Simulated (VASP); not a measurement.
Runs of VASP 6.6.1 on ZnSe. The structure is that of space group F-43m (No. 216), or close to it. The cells are those of the table. 

```csv
task,level,spin,cell,k mesh,smearing,grid for exact exchange (PRECFOCK),share of exact exchange,screening parameter,gap on the mesh (eV),pressure (GPa)
dielectric tensor,r2SCAN,off,"a = 4.006 Å, angles 60.0°, 2 atoms",6 × 6 × 6,gaussian 0.01 eV,-,-,-,1.87,-
dielectric tensor,r2SCAN,off,"a = 4.046 Å, angles 60.0°, 2 atoms",6 × 6 × 6,gaussian 0.01 eV,-,-,-,1.74,-
dielectric tensor,r2SCAN,off,"a = 3.926 Å, angles 60.0°, 2 atoms",6 × 6 × 6,gaussian 0.01 eV,-,-,-,2.14,-
dielectric tensor,r2SCAN,off,"a = 3.885 Å, angles 60.0°, 2 atoms",6 × 6 × 6,gaussian 0.01 eV,-,-,-,(b),-
single point,r2SCAN,"non-collinear, zero start, SOC","a = 4.126 Å, angles 60.0°, 2 atoms",8 × 8 × 8,fermi-dirac 0.02 eV,-,-,-,-,(a)
dielectric tensor,r2SCAN,off,"a = 3.966 Å, angles 60.0°, 2 atoms",6 × 6 × 6,gaussian 0.01 eV,-,-,-,2.01,-
dielectric tensor,r2SCAN,off,"a = 4.086 Å, angles 60.0°, 2 atoms",6 × 6 × 6,gaussian 0.01 eV,-,-,-,1.62,-
single point,HSE06,off,"a = 3.966 Å, angles 60.0°, 2 atoms",6 × 6 × 6,gaussian 0.01 eV,Normal,0.25,0.2079 1/Å,2.55,3.4
```

Alike in all rows: potentials or basis VASP PAW PBE potentials, release 64 (Zn, Se); cutoff (eV) 520.

Q: Estimate the missing entries.

A: (a) -4.6; (b) 2.28.

Caveats: the PAW data sets were made with another functional, which shifts forces and pressure a little; the cell stands under tension (at least some runs); the cell stands under pressure (at least some runs).

A k mesh can miss the band edges, and rows without SOC leave out spin-orbit coupling on Se.

Timing: 8 timed runs behind this (inputs of 2 atoms) needed 4.6 to 83 min of wall time each (median 17 min), on one MPI rank of AMD EPYC 7R43 (Zen 3) or Intel Xeon 6975P-C (Granite Rapids). For example: r2SCAN single point with spin-orbit coupling, 4.6 min; HSE06 single point, 83 min. Launch command of the longest: `mpirun -np 1 vasp_std > vasp.out`. This isn't a like-for-like benchmark. The hosts were shared with other jobs.

A closer look at the VASP input:

The output of one of the VASP runs behind these results (ZnSe, r2SCAN, 6×6×6 mesh) holds a warning:

```
One or more components of EFIELD_PEAD are too large for comfort. In
all probability, you are too near to the onset of Zener tunneling.
Possible SOLUTIONS:
) Choose a smaller electric field.
) Use a less dense grid of k-points.
```

The finite field is too strong for this gap and k mesh. Near the onset of Zener tunnelling the polarised state is no longer stable, and the response needn't be linear. A weaker field also needs a tight EDIFF, as the signal shrinks with it.

So the calculation was run again with this line in the INCAR, and nothing else changed:

```
EFIELD_PEAD = 0.002 0.002 0.002
```

The warning no longer appears.

|  | first run | second run |
| --- | --- | --- |
| largest Born charge in size, mean of the diagonal (e) | 2.14 | 2.18 |

With the change the largest Born charge rises by 0.04 e. The weaker field's signal is nearer the noise of the electronic convergence, so the difference is a guide to the uncertainty rather than a correction.

Both runs used VASP 6.6.1, the later one in a build with local bug fixes that don't change this comparison. The second took 7.0 min on one core of an Intel Xeon 6975P-C, on a shared host.
